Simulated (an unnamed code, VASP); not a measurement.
Hf3Ti: VASP beside the unnamed code

File INCAR:

```
SYSTEM = Hf3Ti
PREC = Accurate
ENCUT = 600
EDIFF = 1E-6
ISMEAR = 0
SIGMA = 0.1
LREAL = .False.
LASPH = .True.
NELM = 100
ALGO = Normal
ISIF = 3
LWAVE = .False.
LCHARG = .False.
GGA = PE
IBRION = 2
NSW = 90
EDIFFG = -0.04
```

File KPOINTS:

```
regular mesh
0
Gamma
  4 4 4
  0 0 0
```

File POSCAR:

```
Hf3Ti
1.0
    4.1517584889      0.0000000000      0.0000000000
    0.0000000000      4.1517584889      0.0000000000
    0.0000000000      0.0000000000      4.1517584889
Hf Ti
3 1
Direct
    0.0000000000      0.5000000000      0.5000000000
    0.5000000000      0.0000000000      0.5000000000
    0.5000000000      0.5000000000      0.0000000000
    0.0000000000      0.0000000000      0.0000000000
```

Input for the unnamed code:

```yaml
crystal:
  lattice:
    - [4.1517584889, 0.0, 0.0]
    - [0.0, 4.1517584889, 0.0]
    - [0.0, 0.0, 4.1517584889]
  atoms:
    - { symbol: Hf, position: [0.0, 0.5, 0.5] }
    - { symbol: Hf, position: [0.5, 0.0, 0.5] }
    - { symbol: Hf, position: [0.5, 0.5, 0.0] }
    - { symbol: Ti, position: [0.0, 0.0, 0.0] }
basis:
  ecutwfc: 420
kpoints:
  mp_grid: { grid: [4, 4, 4] }
hamiltonian:
  xc: pbe
scf:
  occupations: { method: gaussian, width: 0.1 }
  lower_state_search: "off"
output:
  forces: true
  stress: true
  eigenvalues: true
relax:
  adjacent_minimum: "off"
  f_tol: 0.04
  max_steps: 70
  cell: { stress_tol: 0.4 }
```

Alike in both runs: task relaxation of cell and atoms; functional PBE; k mesh 4 × 4 × 4; occupations gaussian, width 0.1 eV; no spin polarisation.

|  | VASP | unnamed code |
| --- | --- | --- |
| version | VASP 6.6.1 | unnamed code |
| potentials or method | VASP PAW PBE potentials, release 64 (Hf_pv, Ti_sv), cutoff 600 eV | scalar-relativistic, plane waves, PAW |
| valence electrons in the cell | 42 | 90 |

|  | VASP | unnamed code | unnamed code less VASP |
| --- | --- | --- | --- |
| gap on the k mesh at the Fermi level, each at its own relaxed structure (eV) | none | none | - |
| relaxed volume (Å³/atom) | 21.27 | 21.32 | +0.046 |
| relaxed cell length with the largest relative difference (Å) | 4.398 | 4.402 | +0.0032 |

A gap of «none» marks a metal or a gap that the smearing closes. VASP's potentials hold 42 valence electrons a cell and the unnamed code's 90, so a difference there can come from the potentials and not from the codes. The unnamed code's warnings: bands unlocked at the loops exit, eigensolver not converged.

The k mesh is coarse, so the values compare programs but aren't converged. Spin-orbit coupling is off throughout. Noted on VASP's run: the volume moved by over 15 %.

Run times:

- unnamed code: 9 s of wall time on 1 thread of an Intel Xeon 6975P-C (Granite Rapids), started by `dft run input.yaml --threads 1 --pin off --max-ram 2560MiB --backend cpu --events-out ev --progress --plain --runs-dir out`.

Each run was timed once on a host shared with other jobs, which can slow it. The unnamed code's time covers its whole relaxation, of 5 steps. The unnamed code was a development build.

A closer look at the VASP input:

There is a warning in the output of the VASP run above:

```
Your highest band is occupied at some k-points! Unless you are
performing a calculation for an insulator or semiconductor, without
unoccupied bands, you have included TOO FEW BANDS!! Please increase
the parameter NBANDS in file INCAR to ensure that the highest band
is unoccupied at all k-points. It is always recommended to include
a few unoccupied bands to accelerate the convergence of
molecular-dynamics runs (even for insulators or semiconductors),
since the presence of unoccupied bands improves wavefunction
prediction and helps to suppress 'band-crossings'.
```

With 25 bands the highest one wasn't always empty. A run without an empty band can't tell whether further states should be occupied, and if they should, its results are off.

So the calculation was run again with this line in the INCAR, all else as before:

```
NBANDS = 35
```

The warning no longer appears.

|  | first run | second run |
| --- | --- | --- |
| relaxed volume per atom (Å³) | 21.27 | 21.27 |
| relaxed length of the first cell vector (Å) | 4.398 | 4.398 |

Here the values hardly move, which could only be known by checking.

Both runs used VASP 6.6.1, the later one in a build with local bug fixes.
